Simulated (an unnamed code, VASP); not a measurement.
## NiS2: VASP beside the unnamed code

One calculation is typed for both programs; each brings its own data sets. How far apart do they land? Of the first pair: The structure shown is the start of the unnamed-code relaxation below; VASP solves that cell, so the two are compared at the walk's first step.

Calculated with the unnamed code; plane waves, with VASP 6.6.1 beside it; LDA.

### Step 1. The structure

The cell holds 3 atoms: 1 Ni and 2 S. Its edges and angles: a = 3.320 Å, b = 3.320 Å, c = 30.000 Å, α = 90.0°, β = 90.0°, γ = 120.0°. Vacuum lies along c. The height across the vacuum is the one that the program set for its solve, not the one typed.

### Step 2. The unnamed code: relaxation, LDA

The unnamed code runs on its default PAW (the set named soft_2) files.

The two programs are compared at the cell with which this relaxation starts, whose forces are those of its first step.

File input.yaml:

```yaml
crystal:
  lattice:
    - [3.32, 0.0, 0.0]
    - [-1.66, 2.8752, 0.0]
    - [0.0, 0.0, 20.0]
  atoms:
    - { symbol: Ni, position: [0.333333, 0.666667, 0.5] }
    - { symbol: S, position: [0.666667, 0.333333, 0.5775] }
    - { symbol: S, position: [0.666667, 0.333333, 0.4225] }
  periodic: [true, true, false]
kpoints:
  mp_grid: { grid: [9, 9, 1] }
hamiltonian:
  xc: lda
scf:
  occupations: { method: gaussian, width: 0.1 }
output:
  forces: true
  stress: true
  eigenvalues: true
relax:
  adjacent_minimum: "off"
  f_tol: 0.05
  max_steps: 80
  cell: { stress_2d_tol: 0.02 }
```

Command:

```sh
$ dft run input.yaml --threads 8 --pin off --max-ram 14336MiB --backend cpu --events-out ev --progress --plain --runs-dir out
```

Numbers of over 12 decimals in the logs are rounded to 6 here.

Log:

```text
Warning: crystal.periodic: the lattice vector that does not repeat stood 0.000° off the slab's normal, 20.000 Å along it as the deck builds it. The run solves the slab on a vector along the normal, 30.000 Å long, with every atom where it was (on the deck's vector they left 16.90 Å outside them, and the widest stretch free of ions among them is 1.55 Å). A fractional position that the run reports is one of the run's ce [...]
Warning: the atoms were moved onto the symmetric positions of the space group found under crystal.symmetry.tolerance 1.0e-5 (fractional; no operation is sought that the atoms, as they stand in a round, miss by more than twice it, and no atom is moved by as much as it), and the run uses the moved positions. Before a round's move an operation carried an atom to 4.43e-6 Å from where it should land, the largest such dist [...]
[...]
SCF 9 converged in 6 iterations: F = -7512.680548 eV  dr2 = 3.07e-8
relax step   9: F+E_penalty+E_count = -7512.68054774 eV  Δ(F+E_penalty+E_count) = -6.406e-3 eV  max|allowed force component| = 1.757e-2 eV/Å  Δτ_max = 0.0196 Å  P = -0.077 N/m  Ω = 303.022 Å³  energy of the carried Pulay correction = -5.006e-4 eV  fix = [c, alpha, beta]  reactions: c -0.000 N/m  (6 SCF iters, dr2 threshold 3.00e-7 eV, accepted)
[...]
relax step  10: F+E_penalty+E_count = -7512.68070895 eV  Δ(F+E_penalty+E_count) = -1.612e-4 eV  max|allowed force component| = 1.017e-2 eV/Å  Δτ_max = 0.0028 Å  P = +0.034 N/m  Ω = 301.916 Å³  energy of the carried Pulay correction = -4.682e-4 eV  fix = [c, alpha, beta]  reactions: c +0.000 N/m  (6 SCF iters, dr2 threshold 8.69e-9 eV, accepted)
[...]
relax step  11: F+E_penalty+E_count = -7512.68071165 eV  Δ(F+E_penalty+E_count) = -2.705e-6 eV  max|allowed force component| = 2.400e-3 eV/Å  Δτ_max = 0.0004 Å  P = -0.007 N/m  Ω = 302.040 Å³  energy of the carried Pulay correction = -4.719e-4 eV  fix = [c, alpha, beta]  reactions: c -0.000 N/m  (5 SCF iters, dr2 threshold 1.70e-9 eV, accepted)
[...]
relax step  12: F+E_penalty+E_count = -7512.68158899 eV  Δ(F+E_penalty+E_count) = -8.773e-4 eV  max|allowed force component| = 2.770e-3 eV/Å  Δτ_max = 0.0000 Å  P = +0.013 N/m  Ω = 302.040 Å³  fix = [c, alpha, beta]  reactions: c +0.000 N/m  stress off target by 1.32e-2 N/m on what of the cell is left free  SCF on the basis re-selected at this cell (its energy is not comparable with the rows above)  (9 SCF iters)
basis re-selected at this cell: Δ(F+E_penalty+E_count) = -8.773e-4 eV, ΔP = +0.021 N/m vs the last step (what re-selecting the basis moved, of the pressure what is left beyond the Pulay correction that the steps carried, after the strain that the cell walked since its last selection, with what the two solves' SCF thresholds leave and, on support functions, any second-order correction that the steps lacked; it is no m [...]
SCF converged after 9 iterations
Free energy (F): -7512.681589 eV
Harris-Foulkes:  -7512.681589 eV  (|F-HF|=3.64e-11)
Internal energy: -7512.676868 eV  (E = F + TS)
E sigma→0 (E₀):  -7512.679228 eV
Entropy (-TS):   -0.004721 eV (-1.574 meV/atom)
Fermi energy:    -4.083026 eV
--- Per-component energies (eV) ---
  E_band       = -841.685856
  E_kinetic    = 500.660841
  E_local      = -57888.091721  (includes V_loc(G=0)·N_el)
  E_nonlocal   = 701.356555
  E_hartree    = 28335.083269
  E_xc         = -277.217856
  E_vxc        = -285.184208  (∫ρ·V_xc dr)
  E_paw        = -2702.979266  (= ΣΔE_a)
  E_vpaw       = -540.594273  (= ΣTr[D̂ρ^β])
  E_aug_tail   = 0.000425  (compensation charges beyond the density's cutoff)
  E_ewald      = 23817.770369
  E_core_change = 0.740516  (= ΣΔE_core)
  E_smearing   = -0.004721  (= −TS)
  E_closure    = 0.000000  (closes the sum)
  Σ components = -7512.681589   (vs F -7512.681589, Δ=0.00e0)
--- Forces (eV/Å), atoms counted from 1 ---
  atom   1  Ni     0.00000000     0.00000000     0.00000000
  atom   2  S      0.00000000    -0.00000000    -0.00277010
  atom   3  S      0.00000000    -0.00000000     0.00277010
  max |Σ_I F_I| component: 1.85e-17 eV/Å
--- 2D stress c σ (N/m, compression-positive) ---
        0.013239       0.000000      -0.000000
        0.000000       0.013239      -0.000000
       -0.000000      -0.000000       0.000000
  P = ½ c Tr σ = 0.0132 N/m
--- Band table (eV; the first three rows and the last of 12) ---
  k-point 0: bands = ["-107.2546", "-68.4633", "-67.9262", "-67.9262", "-21.5437", "-17.1202", "-11.0450", "-9.6625", "-9.6625", "-7.8389", "-7.8389", "-5.9740", "-4.1718", "-3.9529", "-3.9529", "-3.7448", "-3.7448", "-1.6279", "-0.4871"]
  k-point 1: bands = ["-107.2545", "-68.4633", "-67.9268", "-67.9263", "-21.4407", "-17.0348", "-10.9832", "-9.9097", "-9.6087", "-7.9396", "-7.9382", "-6.0584", "-4.5200", "-4.3751", "-4.2421", "-3.8407", "-3.6766", "-0.9105", "-0.2916"]
  k-point 2: bands = ["-107.2545", "-68.4631", "-67.9282", "-67.9267", "-21.1634", "-16.8035", "-11.0405", "-10.2826", "-9.4617", "-8.2512", "-8.1700", "-6.3484", "-5.2947", "-5.2160", "-4.8668", "-3.5262", "-3.3927", "-0.1529", "0.1554"]
  k-point 11: bands = ["-107.2543", "-68.4627", "-67.9301", "-67.9292", "-20.3855", "-16.1311", "-11.3105", "-10.8298", "-9.7221", "-9.5913", "-7.9603", "-6.9398", "-6.8624", "-6.6583", "-5.5856", "-4.1175", "-1.9931", "1.0497", "1.7542"]
--- Relaxed structure (11 steps of the walk, 10 accepted, 1 SCFs on fresh bases) ---
  F+E_penalty+E_count = -7512.68158899 eV   max|allowed force component| = 2.770e-3 eV/Å   (the final SCF, on the basis selected at the relaxed cell)
  cell:  # Å, volume = 302.0401 Å³
    - [3.409623, 0, 0]
    - [-1.704811, 2.952820, 0]
    - [0, 0, 30.0]
  atoms:
    - { symbol: Ni, position: [0.333333, 0.666667, 0.333333] }
    - { symbol: S, position: [0.666667, 0.333333, 0.368877] }
    - { symbol: S, position: [0.666667, 0.333333, 0.297790] }
```

The job ended after 17 s (8 threads of Arm Neoverse V1, shared host; peak memory 0.68 GiB).

### Step 3. VASP: single point, LDA, start cell, pair 1

The same cell, functional (in two slightly different forms), mesh and smearing now go to VASP, with its own data sets.

Lines of VASP's logs that name or quote its potential files are left out.

File INCAR:

```
SYSTEM = NiS2
PREC = Accurate
ENCUT = 520
EDIFF = 1E-06
NELM = 120
ISMEAR = 0
SIGMA = 0.1
LREAL = .FALSE.
ALGO = Normal
GGA = PW92
NBANDS = 17
LASPH = .TRUE.
LORBIT = 11
LWAVE = .FALSE.
LCHARG = .FALSE.
ISIF = 2
LDIPOL = .TRUE.
IDIPOL = 3
DIPOL = 0.5 0.5 0.333
LVHAR = .TRUE.
GGA_COMPAT = .FALSE.
NELMDL = -8
KPAR = 2
```

File POSCAR:

```
NiS2
1.0
    3.3199970000      0.0000000000      0.0000000000
   -1.6599990000      2.8752020000      0.0000000000
    0.0000000000      0.0000000000     30.0000000000
Ni S
1 2
Direct
    0.3333333758      0.6666665507      0.3333333333
    0.6666667091      0.3333332174      0.3849999999
    0.6666667091      0.3333332174      0.2816666666
```

File KPOINTS:

```
Automatic mesh
0
Gamma
9 9 1
0 0 0
```

PAW data sets: Ni and S (LDA family, release 64).

Command:

```sh
$ mpirun -np 2 vasp_std
```

Log:

```text
[banner, memory and clock lines left out]
running    2 mpi-ranks, on    1 nodes
 distrk:  each k-point on    1 cores,    2 groups
 distr:  one band on    1 cores,    1 groups

 POSCAR found type information on POSCAR NiS
 POSCAR found :  2 types and       3 ions
|                                                                             |
|               ----> ADVICE to this user running VASP <----                  |
|                                                                             |
|     You enforced a specific xc type in the INCAR file but a different       |
|     [... a line on the potential file left out ...]
|     I HOPE YOU KNOW WHAT YOU ARE DOING!                                     |
|                                                                             |

 LDA part: xc-table for (Slater(with rela. corr.)+PW92), standard interpolation
 POSCAR, INCAR and KPOINTS ok, starting setup
 FFT: planning ... GRIDC
 FFT: planning ... GRID_SOFT
 FFT: planning ... GRID
 WAVECAR not read
 entering main loop
       N       E                     dE             d eps       ncg     rms          rms(c)
DAV:   1     0.148697997748E+03    0.14870E+03   -0.72771E+03   408   0.935E+02
DAV:   2     0.506396301930E+01   -0.14363E+03   -0.13657E+03   529   0.215E+02
DAV:   3    -0.168239108291E+02   -0.21888E+02   -0.21143E+02   548   0.816E+01
DAV:   4    -0.175756017985E+02   -0.75169E+00   -0.74655E+00   549   0.193E+01
DAV:   5    -0.175963389899E+02   -0.20737E-01   -0.20689E-01   597   0.301E+00
DAV:   6    -0.175967682628E+02   -0.42927E-03   -0.42926E-03   595   0.372E-01
DAV:   7    -0.175967847450E+02   -0.16482E-04   -0.16482E-04   638   0.662E-02
DAV:   8    -0.175967853061E+02   -0.56111E-06   -0.56134E-06   542   0.839E-03    0.188E+01
DAV:   9    -0.320564937035E+02   -0.14460E+02   -0.66465E+01   464   0.191E+02    0.408E+01
DAV:  10    -0.212661796307E+02    0.10790E+02   -0.11373E+01   482   0.721E+01    0.215E+01
DAV:  11    -0.148378000969E+02    0.64284E+01   -0.14529E+01   520   0.855E+01    0.550E+00
DAV:  12    -0.148577773941E+02   -0.19977E-01   -0.24454E+00   549   0.219E+01    0.238E+00
DAV:  13    -0.148335139810E+02    0.24263E-01   -0.15036E-01   621   0.464E+00    0.121E+00
DAV:  14    -0.148313401318E+02    0.21738E-02   -0.86726E-03   564   0.893E-01    0.103E+00
[...]
DAV:  23    -0.148238096569E+02   -0.49002E-04   -0.77544E-06   479   0.362E-02    0.312E-02
DAV:  24    -0.148238207235E+02   -0.11067E-04   -0.41836E-06   522   0.357E-02    0.291E-02
DAV:  25    -0.148238280611E+02   -0.73375E-05   -0.18523E-06   444   0.941E-03    0.171E-02
DAV:  26    -0.148238337169E+02   -0.56558E-05   -0.90804E-07   426   0.620E-03    0.746E-03
DAV:  27    -0.148238348007E+02   -0.10838E-05   -0.18163E-07   423   0.489E-03    0.329E-03
DAV:  28    -0.148238382288E+02   -0.34281E-05   -0.18520E-07   381   0.291E-03    0.410E-03
DAV:  29    -0.148238396748E+02   -0.14460E-05   -0.76775E-08   447   0.256E-03    0.503E-03
DAV:  30    -0.148238405632E+02   -0.88844E-06   -0.56417E-08   414   0.140E-03
   1 F= -.14823841E+02 E0= -.14810087E+02  d E =-.275074E-01
```

From OUTCAR (step 3):

```text
ion  position               nearest neighbor table
   1  0.333  0.667  0.333-   2 2.47   3 2.47   2 2.47   3 2.47   2 2.47   3 2.47
   2  0.667  0.333  0.385-   1 2.47   1 2.47   1 2.47
   3  0.667  0.333  0.282-   1 2.47   1 2.47   1 2.47

  LATTYP: Found a hexagonal cell.
 ALAT       =     3.3199970000
 C/A-ratio  =     9.0361527435

 Subroutine GETGRP returns: Found 12 space group operations
 (whereof  6 operations were pure point group operations)

The static configuration has the point symmetry C_3v.
 The point group associated with its full space group is D_3h.

 Found     12 irreducible k-points:

   k-points           NKPTS =     12   k-points in BZ     NKDIM =     12   number of bands    NBANDS=     17

   dimension x,y,z NGX =    28 NGY =   28 NGZ =  224
   dimension x,y,z NGXF=    56 NGYF=   56 NGZF=  448

   ENCUT  =  520.0 eV  38.22 Ry    6.18 a.u.   6.17  6.17 55.78*2*pi/ulx,y,z

   NELECT =      22.0000    total number of electrons

 k-points in reciprocal lattice and weights: Automatic mesh
   0.00000000  0.00000000  0.00000000       0.012
   0.11111111  0.00000000  0.00000000       0.074
   0.22222222  0.00000000  0.00000000       0.074
   0.33333333 -0.00000000  0.00000000       0.074
   0.44444444  0.00000000  0.00000000       0.074
   0.11111111  0.11111111  0.00000000       0.074
   0.22222222  0.11111111  0.00000000       0.148
   0.33333333  0.11111111  0.00000000       0.148
   0.44444444  0.11111111  0.00000000       0.074
   0.22222222  0.22222222  0.00000000       0.074
   0.33333333  0.22222222  0.00000000       0.148
   0.33333333  0.33333333  0.00000000       0.025

 dipolmoment           0.000000      0.000000      0.000002 electrons x Angstroem

 average (electrostatic) potential at core
       1 -95.1671       2 -96.2172       3 -96.2172

 E-fermi :  -3.9950

 k-point     1 :       0.0000    0.0000    0.0000
  band No.  band energies     occupation
    ...
      5      -6.2075      2.00000
      6      -6.1742      2.00000
      7      -6.1742      2.00000
      8      -5.5919      2.00000
      9      -5.5097      2.00000
     10      -2.9918      0.00000
     11      -2.9918      0.00000
     12      -2.9518      0.00000
     13      -2.9518      0.00000
     14       0.6968      0.00000
    ...

 k-point     2 :       0.1111    0.0000    0.0000
  band No.  band energies     occupation
    ...
      5      -6.3967      2.00000
      6      -6.2527      2.00000
      7      -6.1518      2.00000
      8      -5.5422      2.00000
      9      -5.3621      2.00000
     10      -3.5389      0.00000
     11      -3.4966      0.00000
     12      -3.1949      0.00000
     13      -2.9724      0.00000
     14       1.1052      0.00000
    ...

 k-point     3 :       0.2222    0.0000    0.0000
  band No.  band energies     occupation
    ...
      7      -5.9951      2.00000
      8      -5.6362      2.00000
      9      -5.3521      2.00000
     10      -4.2697      1.99990
     11      -4.0728      1.72828
     12      -3.6682      0.00000
     13      -3.0203      0.00000
     14       1.8004      0.00000
     15       2.4483      0.00000
     16       2.4885      0.00000
    ...

  Total       -6.5398664     -6.5398676     -8.0062436      0.0000011      0.0000000      0.0000000
  in kB      -36.5891357    -36.5891422    -44.7931987      0.0000064      0.0000000      0.0000000
  external PRESSURE =     -39.3238255 kB  Pullay stress =       0.0000000 kB

  energy-cutoff  :      520.00
  volume of cell :      286.37
      direct lattice vectors                 reciprocal lattice vectors
     3.319997000  0.000000000  0.000000000     0.301205091  0.173900877  0.000000000
    -1.659999000  2.875202000  0.000000000     0.000000000  0.347801650  0.000000000
     0.000000000  0.000000000 30.000000000     0.000000000  0.000000000  0.033333333

 POSITION                                       TOTAL-FORCE (eV/Angst)
 -----------------------------------------------------------------------------------
      0.00000      1.91680     10.00000        -0.000000      0.000000      0.000000
      1.66000      0.95840     11.55000         0.000000     -0.000000     -2.577246
      1.66000      0.95840      8.45000         0.000000     -0.000000      2.577246
 -----------------------------------------------------------------------------------
    total drift:                               -0.000344      0.000363     -0.000101

  FREE ENERGIE OF THE ION-ELECTRON SYSTEM (eV)
  ---------------------------------------------------
  free  energy   TOTEN  =       -14.8238405632 eV

  energy  without entropy=      -14.7963332032  energy(sigma->0) =      -14.81008688

 vacuum level on the upper side and lower side of the slab         2.018         2.018

 total charge
# of ion       s       p       d       tot
------------------------------------------
    1        0.369   0.392   8.264   9.026
    2        1.387   2.128   0.000   3.515
    3        1.387   2.128   0.000   3.515
--------------------------------------------------
tot          3.144   4.648   8.264  16.056

[... 3 further parts left out ...]
```

This run has no spin polarisation, so a moment on Ni, if there is one, isn't seen.

### Step 4. Differences

Known differences besides the potentials themselves: the unnamed code cuts the interaction across the vacuum, VASP repeats the sheet with a dipole correction (LDIPOL); the data sets hold 30 valence electrons in the unnamed code (on its default PAW (the set named soft_2) files) and 22 in VASP; VASP's log shows a relativistic correction to its local exchange, the unnamed code's none; the unnamed code takes its cutoff from its data sets, VASP runs at 520 eV. Total energies have different zeros and are not compared.

Forces (eV/Å; atoms numbered as in POSCAR):

```
atom       unnamed x, y, z          VASP x, y, z
 Ni1   0.000, 0.000, 0.000   0.000, 0.000, 0.000
  S2  0.000, 0.000, -2.585  0.000, 0.000, -2.577
  S3   0.000, 0.000, 2.585   0.000, 0.000, 2.577
```

The forces differ by 3.5 meV/Å r.m.s., which is 0.3 % of the r.m.s. force of 1.215 eV/Å (both taken over all components). Where the cell holds vacuum, a pressure given here is an average over it and none of the material.

### Step 5. The unnamed code: relaxation, LDA

This run makes the geometry at which the two programs are then compared.

The structure compared here is the end of the unnamed-code relaxation.

This is the run of step 2 again, met here at its other cell.

### Step 6. VASP: single point, LDA, relaxed cell, pair 2

The same cell, functional (in two slightly different forms), mesh and smearing now go to VASP, with its own data sets.

INCAR is that of step 3.

File POSCAR:

```
NiS2
1.0
    3.4096227300      0.0000000000      0.0000000000
   -1.7048113650      2.9528199015      0.0000000000
    0.0000000000      0.0000000000     30.0000000000
Ni S
1 2
Direct
    0.3333333333      0.6666666667      0.3333333333
    0.6666666666      0.3333333334      0.3688766801
    0.6666666666      0.3333333334      0.2977899865
```

KPOINTS is that of step 3.

Command:

```sh
$ mpirun -np 2 vasp_std
```

Log:

```text
[banner, memory and clock lines left out]
running    2 mpi-ranks, on    1 nodes
[...]
[... a notice as in an earlier step ...]

 LDA part: xc-table for (Slater(with rela. corr.)+PW92), standard interpolation
 POSCAR, INCAR and KPOINTS ok, starting setup
[...]
entering main loop
       N       E                     dE             d eps       ncg     rms          rms(c)
DAV:   1     0.162269966962E+03    0.16227E+03   -0.73019E+03   408   0.929E+02
DAV:   2     0.675399133479E+01   -0.15552E+03   -0.14723E+03   510   0.220E+02
DAV:   3    -0.167440848337E+02   -0.23498E+02   -0.22952E+02   560   0.905E+01
DAV:   4    -0.175616982333E+02   -0.81761E+00   -0.80903E+00   549   0.202E+01
[...]
DAV:  27    -0.162256382393E+02   -0.34958E-05   -0.18374E-07   444   0.165E-03    0.668E-04
DAV:  28    -0.162256397238E+02   -0.14844E-05   -0.55379E-08   460   0.972E-04    0.671E-04
DAV:  29    -0.162256402059E+02   -0.48216E-06   -0.15089E-08   478   0.182E-03
   1 F= -.16225640E+02 E0= -.16223099E+02  d E =-.508197E-02
```

Hardware: 2 MPI ranks of AMD EPYC 9R45 (Zen 5), shared host.

From OUTCAR (step 6):

```text
  Total        0.0041507      0.0041507     -0.3362694      0.0000000      0.0000000      0.0000000
  in kB        0.0220175      0.0220175     -1.7837476      0.0000000      0.0000000      0.0000000
  external PRESSURE =      -0.5799042 kB  Pullay stress =       0.0000000 kB

 POSITION                                       TOTAL-FORCE (eV/Angst)
 -----------------------------------------------------------------------------------
     -0.00000      1.96855     10.00000         0.000000     -0.000000      0.000000
      1.70481      0.98427     11.06630         0.000000      0.000000     -0.149471
      1.70481      0.98427      8.93370        -0.000000      0.000000      0.149471
 -----------------------------------------------------------------------------------
    total drift:                                0.000000     -0.000000     -0.000080

  FREE ENERGIE OF THE ION-ELECTRON SYSTEM (eV)
  ---------------------------------------------------
  free  energy   TOTEN  =       -16.2256402059 eV

  energy  without entropy=      -16.2205582345  energy(sigma->0) =      -16.22309922

[... 1 part as in an earlier step ...]

[... 2 further parts left out ...]
[key lines of the parts left out:]
E-fermi :  -2.2748
```

The run ends at a pressure of -0.06 GPa, with forces up to 0.15 eV/Å.

### Step 7. Side by side

What differs besides the data sets and the points named for the pairs above, as far as they apply: the data sets hold 30 valence electrons in the unnamed code (on its default PAW (the set named soft_2) files) and 22 in VASP. Total energies have different zeros and are not compared.

Forces (eV/Å; atoms numbered as in POSCAR):

```
atom       unnamed x, y, z          VASP x, y, z
 Ni1   0.000, 0.000, 0.000   0.000, 0.000, 0.000
  S2  0.000, 0.000, -0.003  0.000, 0.000, -0.149
  S3   0.000, 0.000, 0.003   0.000, 0.000, 0.149
```

The forces differ by 69 meV/Å r.m.s., where the r.m.s. force is 0.001 eV/Å in the unnamed code and 0.070 eV/Å in VASP: the atoms lie near their places of rest in the unnamed code, so a percentage would say little (all taken over all components). Where the cell holds vacuum, a pressure given here is an average over it and none of the material.

(Continued in part 2 of 2.)

[Lines on the potential files, build, host, timing and source positions are cut from VASP's logs without a mark.]

[Logs are printed without paths, hosts, clocks, repeated set-up lines and the standing remarks that a program may print on its own settings, such as how far it seeks lower states.]

[Hosts, paths, dates, database ids (printed as entryN), source tags and the programs' standing remarks are cut or masked in the printed files.]
